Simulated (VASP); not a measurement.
# G0W0 for 8 compounds in the rock-salt structure

PBE, GW, VASP 6.6.1. GW scheme: G0W0; Iterations: 1. Cutoff, mesh and other numerical settings are chosen for each system.

| System | k mesh | Response cutoff (eV) | Quasiparticle gap on the mesh (eV) | Gap of the starting point on the mesh (eV) | Quasiparticle gap at the zone centre (eV) | Starting gap at the zone centre (eV) |
|---|---|---|---|---|---|---|
| RbCl | 3 × 3 × 3 | 200 | 7.86 | 5.05 | 7.86 | 5.05 |
| AgCl | 4 × 4 × 4 | 160 | 2.27 | 0.88 | 4.51 | 3.38 |
| PbSe | 4 × 4 × 4 | 130 | 0.60 | 0.29 | 6.61 | 6.59 |
| RbBr | 3 × 3 × 3 | 100 | 6.77 | 4.36 | 6.77 | 4.36 |
| AgBr | 4 × 4 × 4 | 160 | 1.90 | 0.64 | 3.68 | 2.58 |
| PbTe | 4 × 4 × 4 | 130 | 1.06 | 0.73 | 5.48 | 5.42 |
| NaI | 4 × 4 × 4 | 130 | 5.77 | 3.63 | 5.77 | 3.63 |
| KI | 2 × 2 × 2 | 100 | 5.95 | 3.93 | 5.95 | 3.93 |

Over these 8 rows, gap of the starting point on the mesh rises as quasiparticle gap on the mesh rises (rank correlation 0.98).

Limits: The gaps are those between levels on the mesh, so band edges that lie off it aren't seen; spin-orbit coupling is left out, which matters most with heavy elements; noted for RbCl: odd meshes miss points of the zone boundary, so the band edges on them can be other ones than on even meshes; with meshes this small the screening of crystals with small gaps comes out far too strong, so their corrections aren't converged.

## Input for NaI

INCAR.step1:
```
PREC = Accurate
ENCUT = 450
ISMEAR = 0
SIGMA = 0.05
LASPH = T
LREAL = F
GGA = PE
ALGO = Normal
EDIFF = 1E-8
NELM = 150
LWAVE = T
LCHARG = F
KPAR = 4
```

INCAR.step2, as INCAR.step1 but for:
```
- ALGO = Normal
- NELM = 150
+ ALGO = Exact
+ NELM = 1
+ ISTART = 1
+ NBANDS = 236
+ LOPTICS = T
```

INCAR.step3:
```
PREC = Accurate
ENCUT = 450
ISMEAR = 0
SIGMA = 0.05
LASPH = T
LREAL = F
GGA = PE
ALGO = EVGW0
NBANDS = 236
NBANDSGW = 12
ENCUTGW = 130
NOMEGA = 48
PRECFOCK = Fast
ISTART = 1
LWAVE = F
LCHARG = F
NELMGW = 1
KPAR = 4
```

KPOINTS:
```
k-points
0
Gamma
  4 4 4
```

POSCAR:
```
NaI
1.0
    0.0000000000      3.2364000000      3.2364000000
    3.2364000000      0.0000000000      3.2364000000
    3.2364000000      3.2364000000      0.0000000000
I Na
1 1
Direct
    0.5000000000      0.5000000000      0.5000000000
    0.0000000000      0.0000000000      0.0000000000
```

Commands (each step's output is kept before the next begins):
```
cat potpaw_PBE.64/I_GW/POTCAR potpaw_PBE.64/Na_sv_GW/POTCAR > POTCAR
cp INCAR.step1 INCAR
mpirun -np 4 vasp_std > vasp.out
cp INCAR.step2 INCAR
mpirun -np 4 vasp_std > vasp.out
cp INCAR.step3 INCAR
mpirun -np 4 vasp_std > vasp.out
```

Timing: 8 timed runs behind this (inputs of 2 atoms) took 7.8 s to 1.9 min of wall time each (median 52 s), on 4 MPI ranks of various AMD EPYC and Intel Xeon processors. The hosts were shared with other jobs.

Checking the settings:

The output of one of the VASP runs behind these results (AgBr, GW on PBE, 4×4×4 mesh) holds a warning:

```
Automatic setting of frequency mesh for GW failed. Frequency mesh
properly not suitable for determining QP energies. Consider
increasing number of kpoints.
```

The frequency grid, with NOMEGA = 48 and OMEGAMAX left to VASP, is too coarse for a Kohn–Sham gap of 0.64 eV. The warning speaks of k-points, but it appears when OMEGAMAX/NOMEGA is more than about half the Kohn–Sham gap, and a denser frequency grid ends it on the same k mesh.

The run was repeated with these lines in the INCAR, and nothing else changed:

```
NOMEGA = 112
OMEGAMAX = 30
```

The warning no longer appears. A third run, with NOMEGA = 208, tests whether that is enough.

|  | first run | second run | third run |
| --- | --- | --- | --- |
| quasiparticle gap (eV) | 1.90 | 1.90 | 1.88 |
| least direct quasiparticle gap (eV) | 3.68 | 3.66 | 3.65 |

Here the coarse grid did little harm: the three values of the gap lie within 0.02 eV, and those of the direct gap within 0.03 eV. That could only be known by checking. The k mesh, the bands and the response cutoff are unchanged, so this says nothing about their convergence.

All runs used VASP 6.6.1, the later ones in a build with local bug fixes that don't change this comparison. The second took 178 s on one core of an Intel Xeon 6975P-C, on a shared host.
